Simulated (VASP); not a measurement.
# BaZrO3 (Pm-3m) in VASP: settings compared

One crystal, BaZrO3, is run at these levels: PBE, LDA, PBE+D3(BJ); tasks: evGW0 quasiparticle levels, band structure, equation of state, dielectric tensor.

Everything below comes from runs of VASP 6.6.1. Logs are shortened: lines on timing, memory, paths and dates and some standing lists are left out, and cuts for length are marked.

### 1 Starting point

It takes space group Pm-3m (No. 221, cubic). Conventional cell: a = 4.191 Å, b = 4.191 Å, c = 4.191 Å, α = 90.00°, β = 90.00°, γ = 90.00°. Ba (site symmetry m-3m) has 12 O at 2.96 Å as nearest neighbours. Around Zr (site symmetry m-3m) lie 6 O at 2.10 Å. O (site symmetry 4/mmm) has 2 Zr at 2.10 Å as nearest neighbours.

### 2 EvGW0 quasiparticle levels, PBE

POSCAR reads:

```
BaZrO3
1.0
    4.1913400000      0.0000000000      0.0000000000
    0.0000000000      4.1913400000      0.0000000000
    0.0000000000      0.0000000000      4.1913400000
Ba Zr O
1 1 3
Direct
    0.0000000000      0.0000000000      0.0000000000
    0.5000000000      0.5000000000      0.5000000000
    0.5000000000      0.5000000000      0.0000000000
    0.5000000000      0.0000000000      0.5000000000
    0.0000000000      0.5000000000      0.5000000000
```

INCAR.step1 reads:

```
SYSTEM = BaZrO3
  ALGO = Fast
  EDIFF = 1E-8
  ENCUT = 500
  GGA = PE
  ISMEAR = 0
  KPAR = 4
  LASPH = .True.
  LCHARG = .False.
  LREAL = .False.
  LWAVE = .True.
  NELM = 60
  PREC = Accurate
  SIGMA = 0.01
```

INCAR.step2 reads:

```
SYSTEM = BaZrO3
  ALGO = Exact
  EDIFF = 1E-8
  ENCUT = 500
  GGA = PE
  ISMEAR = 0
  ISTART = 1
  KPAR = 4
  LASPH = .True.
  LCHARG = .False.
  LOPTICS = .True.
  LREAL = .False.
  LWAVE = .True.
  NBANDS = 327
  NELM = 1
  PREC = Accurate
  SIGMA = 0.01
```

INCAR.step3 reads:

```
SYSTEM = BaZrO3
  ALGO = EVGW0
  EDIFF = 1E-8
  ENCUT = 500
  ENCUTGW = 150
  GGA = PE
  ISMEAR = 0
  ISTART = 1
  KPAR = 4
  LASPH = .True.
  LCHARG = .False.
  LREAL = .False.
  LWAVE = .False.
  NBANDS = 327
  NBANDSGW = 28
  NELMGW = 4
  NOMEGA = 50
  PREC = Accurate
  PRECFOCK = Fast
  SIGMA = 0.01
```

KPOINTS reads:

```
k-points
0
Gamma
  4 4 4
  0 0 0
```

Potentials or basis: VASP PAW PBE potentials, release 64 (Ba_sv_GW, Zr_sv_GW, O_GW).

The run is started by

```sh
$ cat potpaw_PBE.64/Ba_sv_GW/POTCAR potpaw_PBE.64/Zr_sv_GW/POTCAR potpaw_PBE.64/O_GW/POTCAR > POTCAR
$ cp INCAR.step1 INCAR
$ mpirun -np 4 vasp_std > vasp.out
$ cp INCAR.step2 INCAR
$ mpirun -np 4 vasp_std > vasp.out
$ cp INCAR.step3 INCAR
$ mpirun -np 4 vasp_std > vasp.out
```

OUTCAR:

```text
SYSTEM = BaZrO3
   EDIFF = 1E-8
   ENCUT = 500
   ENCUTGW = 150
   GGA = PE
   ISMEAR = 0
   ISTART = 1
   LASPH = .True.
   LREAL = .False.
   NELMGW = 4
   PREC = Accurate
   PRECFOCK = Fast

 ion  position               nearest neighbor table
   1  0.000  0.000  0.000-
   2  0.500  0.500  0.500-   3 2.10   4 2.10   5 2.10   3 2.10   4 2.10   5 2.10
   3  0.500  0.500  0.000-   2 2.10   2 2.10
   4  0.500  0.000  0.500-   2 2.10   2 2.10
   5  0.000  0.500  0.500-   2 2.10   2 2.10

  LATTYP: Found a simple cubic cell.
 ALAT       =     4.1913400000

  Lattice vectors:

 A1 = (   4.1913400000,   0.0000000000,   0.0000000000)
 A2 = (   0.0000000000,   4.1913400000,   0.0000000000)
 A3 = (   0.0000000000,   0.0000000000,   4.1913400000)

Analysis of symmetry for initial positions (statically):
=====================================================================
 Subroutine PRICEL returns:
 Original cell was already a primitive cell.

 Routine SETGRP: Setting up the symmetry group for a
 simple cubic supercell.

 Subroutine GETGRP returns: Found 48 space group operations
 (whereof 48 operations were pure point group operations)
 out of a pool of 48 trial point group operations.

The static configuration has the point symmetry O_h .

Analysis of symmetry for dynamics (positions and initial velocities):
=====================================================================
 Subroutine PRICEL returns:
 Original cell was already a primitive cell.

 Routine SETGRP: Setting up the symmetry group for a
 simple cubic supercell.

 Subroutine GETGRP returns: Found 48 space group operations
 (whereof 48 operations were pure point group operations)
 out of a pool of 48 trial point group operations.

The dynamic configuration has the point symmetry O_h .

 Subroutine INISYM returns: Found 48 space group operations
 (whereof 48 operations are pure point group operations),
 and found     1 'primitive' translations

----------------------------------------------------------------------------------------

                                     Primitive cell

  volume of cell :      73.6307

  direct lattice vectors                    reciprocal lattice vectors
     4.191340000  0.000000000  0.000000000     0.238587182  0.000000000  0.000000000
     0.000000000  4.191340000  0.000000000     0.000000000  0.238587182  0.000000000
[... 48 lines left out ...]
  0.000000  0.000000  0.000000      1.000000
  0.250000  0.000000  0.000000      6.000000
  0.500000  0.000000  0.000000      3.000000
  0.250000  0.250000  0.000000     12.000000
  0.500000  0.250000  0.000000     12.000000
  0.500000  0.500000  0.000000      3.000000
  0.250000  0.250000  0.250000      8.000000
  0.500000  0.250000  0.250000     12.000000
  0.500000  0.500000  0.250000      6.000000
  0.500000  0.500000  0.500000      1.000000
   k-points           NKPTS =     10   k-points in BZ     NKDIM =     64   number of bands    NBANDS=    327
   number of dos      NEDOS =    301   number of ions     NIONS =      5
   total plane-waves  NPLWV =  32768
   dimension x,y,z NGX =    32 NGY =   32 NGZ =   32
   dimension x,y,z NGXF=    64 NGYF=   64 NGZF=   64
   ions per type =               1   1   3
   NGX,Y,Z   is equivalent  to a cutoff of  12.69, 12.69, 12.69 a.u.
   NGXF,Y,Z  is equivalent  to a cutoff of  25.39, 25.39, 25.39 a.u.
 SYSTEM =  BaZrO3
   PREC   = accura    normal or accurate (medium, high low for compatibility)
   ISTART =      1    job   : 0-new  1-cont  2-samecut
   ICHARG =      0    charge: 1-file 2-atom 10-const
   ISPIN  =      1    spin polarized calculation?
   LNONCOLLINEAR =      F non collinear calculations
   LSORBIT =      F    spin-orbit coupling
   LASPH  =      T    aspherical Exc in radial PAW
   ENCUT  =  500.0 eV  36.75 Ry    6.06 a.u.   7.64  7.64  7.64*2*pi/ulx,y,z
   NELM   =     60;   NELMIN=  2; NELMDL=  0     # of ELM steps
   EDIFF  = 0.1E-07   stopping-criterion for ELM
   LREAL  =      F    real-space projection
   EDIFFG = 0.1E-06   stopping-criterion for IOM
   NSW    =      0    number of steps for IOM
   IBRION =     -1    ionic relax: 0-MD 1-quasi-New 2-CG
   NFREE  =      0    steps in history (QN), initial steepest desc. (CG)
   ISIF   =      0    stress and relaxation
   ISYM   =      3    0-nonsym 1-usesym 2-fastsym
   POTIM  = 0.5000    time-step for ionic-motion
   TEBEG  =    0.0;   TEEND  =   0.0 temperature during run
   PSTRESS=    0.0 pullay stress
   NELECT =      40.0000    total number of electrons
   NUPDOWN=      -1.0000    fix difference up-down
   EMIN   =  10.00;   EMAX   =-10.00  energy-range for DOS
   EFERMI =   0.00;   METHOD = LEGACY
   ISMEAR =     0;   SIGMA  =   0.01  broadening in eV -4-tet -1-fermi 0-gaus
   EFERMI_NEDOS =   21; number of points for ismear=-14 and -15
   IALGO  =     38    algorithm
   IMIX   =      4    mixing-type and parameters
     AMIX     =   0.40;   BMIX     =  1.00
     AMIX_MAG =   1.60;   BMIX_MAG =  1.00
  volume/ion in A,a.u.               =      14.73        99.38
  Fermi-wavevector in a.u.,A,eV,Ry     =   1.335802  2.524299 24.277770  1.784366
  Thomas-Fermi vector in A             =   2.464478
   LORBIT       =      0    0 simple, 1 ext, 2 COOP (PROOUT), +10 PAW based schemes
   GGA     = PE    functional components
   LHFCALC =     T    Hartree Fock is set to
   PRECFOCK=fast      Normal, Fast or Accurate (Low or Medium for compatibility)
   ENCUT4O =  -1.0   cutoff for four orbital integrals eV
   NKREDX  =     1    reduce k-point grid by
   NKREDY  =     1    reduce k-point grid by
   NKREDZ  =     1    reduce k-point grid by
   AEXX    =    1.0000 exact exchange contribution
   HFSCREEN=    0.0000 screening length (either q_TF or 0.3 A-1)
   HFSCREENC=   0.0000 screening length for correlation (either q_TF or 0.3 A-1)
   ENCUTFOCK=  -1.0 apply spherical cutoff to Coloumb kernel
   IVDW    =     0    specifies the selected vdW correction
   LEPSILON=     F    determine dielectric tensor
   LRPA    =     F    only Hartree local field effects (RPA)
   LRPAFORCE           =     F    calculate RPA forces
   ENCUTGW             = 150.0    cutoff for response function in eV
   ENCUTGWSOFT         = 120.0    soft cutoff for Coulomb kernel in GW response function in eV
   ENCUTLF             =  -1.0    cutoff for local field effects
   NELMGW              =     4    number of iterations in solving QP/BSE equation
   NELMHF              =     1    number of iterations in the inner HF iteration
   NKREDLFX            =     1    NKREDLFY  =   1   NKREDLFZ  =   1
 non-spin polarized calculation
 Gauss-broadening in eV      SIGMA  =   0.01
  energy-cutoff  :      500.00
  volume of cell :       73.63
 maximum number of plane-waves:      1888
 NGX is ok and might be reduce to    32
  NGX = 18; NGY = 18; NGZ = 18
   NGX = 15   NGY = 15   NGZ = 15
 maximum number of plane-waves:       320
 NGX is ok and might be reduce to    18

 QP shifts <psi_nk| G(iteration)W_0 |psi_nk>: iteration 1
 for sc-GW calculations column KS-energies equals QP-energies in previous step
 and V_xc(KS)=  KS-energies - (<T + V_ion + V_H > + <T+V_H+V_ion>^1  + <V_x>^1)

 k-point   1 :       0.0000    0.0000    0.0000
  band No.  KS-energies  QP-energies   sigma(KS)   V_xc(KS)     V^pw_x(r,r')   Z            occupation Imag(sigma)

      1     -41.8463     -43.0664     -22.5566     -20.6835     -34.3538       0.6514       2.0000       1.5661
      2     -20.0375     -21.1575     -16.7943     -15.1467     -24.4450       0.6798       2.0000       1.4500
      3     -20.0179     -21.6068     -21.5372     -19.3702     -27.7797       0.7332       2.0000       0.7871
      4     -20.0179     -21.6068     -21.5372     -19.3702     -27.7797       0.7332       2.0000       0.7871
      5     -20.0179     -21.6068     -21.5372     -19.3702     -27.7797       0.7332       2.0000       0.7871
      6     -11.2057     -12.7018     -21.5527     -19.2833     -30.7303       0.6593       2.0000       1.1519
[... 1274 lines left out ...]
     27      15.5676      15.5686     -10.2318      25.8006      -5.3055       0.7990       0.0000      -0.2812
     28      15.5676      15.5686     -10.2318      25.8006      -5.3055       0.7990       0.0000      -0.2812
```

Run time: 32 min. Hardware: 4 MPI ranks of Intel Xeon Platinum 8488C (Sapphire Rapids), shared host; peak memory 1.1 GiB.

Results:

```yaml
Band_gap_on_the_k_mesh_mean-field_level: 3.23 eV, indirect (least direct gap 3.43 eV)
Quasiparticle_gap: 5.02 eV
Least_direct_quasiparticle_gap: 5.26 eV
```

Quasiparticle gap after each update of the energies (eV): 4.68, 4.96, 5.01, 5.02

Caveat: the cutoff is under 1.25 times the usual one of these potentials, so pressure, stress and relaxed cells hold a basis-set (Pulay) error; screening cutoff and mesh are small and nothing is extrapolated, so the quasiparticle values aren't converged; spin-orbit coupling is left out, which moves the levels of the heavy elements. A k mesh can miss the band edges.

### 3 Band structure, LDA

POSCAR is that of step 2.

INCAR.step1 reads:

```
ALGO     = Fast           # electronic algorithm
EDIFF    = 1E-6           # SCF threshold, eV
ENCUT    = 520            # plane-wave cutoff, eV
GGA      = CA             # functional
ISIF     = 2              # what is computed and relaxed
ISMEAR   = 0              # smearing method
KPAR     = 2            
LASPH    = True           # aspherical terms in the spheres
LCHARG   = True           # write CHGCAR
LMAXMIX  = 4              # l up to which the mixer works
LREAL    = False          # projectors in reciprocal space
LWAVE    = False          # write WAVECAR
NBANDS   = 28             # bands
NELM     = 100            # most SCF steps
PREC     = Accurate       # precision mode
SIGMA    = 0.02           # smearing width, eV
```

KPOINTS.step1 reads:

```
k-points
0
Gamma
  6 6 6
```

INCAR.step2 reads:

```
ALGO     = Fast           # electronic algorithm
EDIFF    = 1E-6           # SCF threshold, eV
ENCUT    = 520            # plane-wave cutoff, eV
GGA      = CA             # functional
ICHARG   = 11             # starting density
ISIF     = 2              # what is computed and relaxed
ISMEAR   = 0              # smearing method
KPAR     = 2            
LASPH    = True           # aspherical terms in the spheres
LCHARG   = False          # write CHGCAR
LMAXMIX  = 4              # l up to which the mixer works
LREAL    = False          # projectors in reciprocal space
LWAVE    = False          # write WAVECAR
NBANDS   = 28             # bands
NELM     = 100            # most SCF steps
PREC     = Accurate       # precision mode
SIGMA    = 0.05           # smearing width, eV
```

KPOINTS.step2 reads:

```
path GXMGRX,MR
15
line-mode
reciprocal
 0.0000000000  0.0000000000  0.0000000000  G
 0.0000000000  0.5000000000  0.0000000000  X

 0.0000000000  0.5000000000  0.0000000000  X
 0.5000000000  0.5000000000  0.0000000000  M

 0.5000000000  0.5000000000  0.0000000000  M
 0.0000000000  0.0000000000  0.0000000000  G

 0.0000000000  0.0000000000  0.0000000000  G
 0.5000000000  0.5000000000  0.5000000000  R

 0.5000000000  0.5000000000  0.5000000000  R
 0.0000000000  0.5000000000  0.0000000000  X

 0.5000000000  0.5000000000  0.0000000000  M
 0.5000000000  0.5000000000  0.5000000000  R
```

Potentials or basis: VASP PAW LDA potentials, release 64 (Ba_sv, Zr_sv, O).

The run is started by

```sh
$ cat potpaw_LDA.64/Ba_sv/POTCAR potpaw_LDA.64/Zr_sv/POTCAR potpaw_LDA.64/O/POTCAR > POTCAR
$ cp INCAR.step1 INCAR
$ cp KPOINTS.step1 KPOINTS
$ mpirun -np 2 vasp_std > vasp.out
$ cp INCAR.step2 INCAR
$ cp KPOINTS.step2 KPOINTS
$ mpirun -np 2 vasp_std > vasp.out
```

It took 54 s on 2 MPI ranks of Intel Xeon Platinum 8559C (Emerald Rapids), shared host; peak memory 0.27 GiB.

The run converged. Its results:

- Band gap on the k mesh: 3.07 eV, indirect (least direct gap 3.29 eV)
- Band gap along the path: 3.07 eV, indirect (least direct gap 3.29 eV)

Levels at the corners of the path, in eV from the valence-band top:
```csv
point,band 17,band 18,band 19,band 20,band 21,band 22,band 23,band 24
Γ,-1.00,-0.22,-0.22,-0.22,3.07,3.07,3.07,4.51
X,-1.76,-1.73,-0.45,-0.45,3.52,5.66,5.66,6.33
X,-1.76,-1.73,-0.45,-0.45,3.52,5.66,5.66,6.33
M,-0.93,-0.93,-0.79,-0.08,5.62,5.62,6.39,6.47
M,-0.93,-0.93,-0.79,-0.08,5.62,5.62,6.39,6.47
Γ,-1.00,-0.22,-0.22,-0.22,3.07,3.07,3.07,4.51
Γ,-1.00,-0.22,-0.22,-0.22,3.07,3.07,3.07,4.51
R,-2.56,0.00,0.00,0.00,5.91,5.91,5.91,6.97
R,-2.56,0.00,0.00,0.00,5.91,5.91,5.91,6.97
X,-1.76,-1.73,-0.45,-0.45,3.52,5.66,5.66,6.33
M,-0.93,-0.93,-0.79,-0.08,5.62,5.62,6.39,6.47
R,-2.56,0.00,0.00,0.00,5.91,5.91,5.91,6.97
```

Caveat: the log is that of the step along the path at fixed density, whose energy, stress, charges and moments have no meaning; spin-orbit coupling is left out, which moves the levels of the heavy elements.

### 4 Equation of state, PBE+D3(BJ), 14.63 Å³/atom (a relaxed cell with its volume scaled by 0.98)

INCAR reads:

```
SYSTEM = BaZrO3
  PREC = Accurate
  ENCUT = 520
  EDIFF = 1E-6
  ISMEAR = 0
  SIGMA = 0.02
  LREAL = .FALSE.
  LASPH = .TRUE.
  NELM = 60
  ALGO = Fast
  ISIF = 2
  LWAVE = .FALSE.
  LCHARG = .FALSE.
  GGA = PE
  IVDW = 12
  KPAR = 2
```

KPOINTS reads:

```
regular mesh
0
G
  6 6 6
  0 0 0
```

POSCAR reads:

```
BaZrO3                                  
1.0
    4.1826621347      0.0000000000     -0.0000000000
    0.0000000000      4.1826621347     -0.0000000000
   -0.0000000000      0.0000000000      4.1826621347
  Ba              Zr              O             
     1     1     3
Direct
     0.0000000000000000    0.0000000000000000    0.0000000000000000
     0.5000000000000000    0.5000000000000000    0.5000000000000000
     0.5000000000000000    0.5000000000000000    0.0000000000000000
     0.5000000000000000    0.0000000000000000    0.5000000000000000
     0.0000000000000000    0.5000000000000000    0.5000000000000000
```

Potentials or basis: VASP PAW PBE potentials, release 64 (Ba_sv, Zr_sv, O).

The run is started by

```sh
$ cat potpaw_PBE.64/Ba_sv/POTCAR potpaw_PBE.64/Zr_sv/POTCAR potpaw_PBE.64/O/POTCAR > POTCAR
$ mpirun -np 2 vasp_std > vasp.out
```

Wall time 51 s (2 MPI ranks of Intel Xeon Platinum 8259CL at 2.50GHz (Skylake/Cascade Lake), shared host); peak memory 0.2 GiB.

The run converged. Its results:

| Item | Value |
| --- | --- |
| Free energy | -42.9066 eV |
| Pressure | 3.4 GPa |
| Band gap on the k mesh | 3.20 eV, indirect (least direct gap 3.42 eV) |
| Dispersion energy per atom | -0.247 eV |

Caveat: spin-orbit coupling is left out, which moves the levels of the heavy elements.

(Continued in part 2 of 2.)

Follow-up:

A setting needs another look in one of the VASP runs behind these results (BaZrO3, GW on PBE, 4×4×4 mesh). The frequency grid, with NOMEGA = 50 and OMEGAMAX left to VASP, is too coarse. By default VASP stretches the grid to reach the deepest valence level, and Zr_sv_GW holds deep semicore states, so few points are left for the transitions near the gap.

The run was repeated with these lines in the INCAR, and nothing else changed:

```
NOMEGA = 96
OMEGAMAX = 30
```

A third run, with NOMEGA = 192, tests whether that is enough.

|  | first run | second run | third run |
| --- | --- | --- | --- |
| quasiparticle gap (eV) | 5.02 | 4.95 | 4.93 |
| least direct quasiparticle gap (eV) | 5.26 | 5.19 | 5.17 |

The coarse grid made the gap 0.07 eV wider than the second run's. Refining further moves it by only 0.02 eV, so about 4.93 eV is the value to keep from these settings. The k mesh, the bands and the response cutoff are unchanged, so this says nothing about their convergence.

All runs used VASP 6.6.1, the later ones in a build with local bug fixes that don't change this comparison. The second took 77 min on one core of an Intel Xeon 6975P-C, on a shared host.
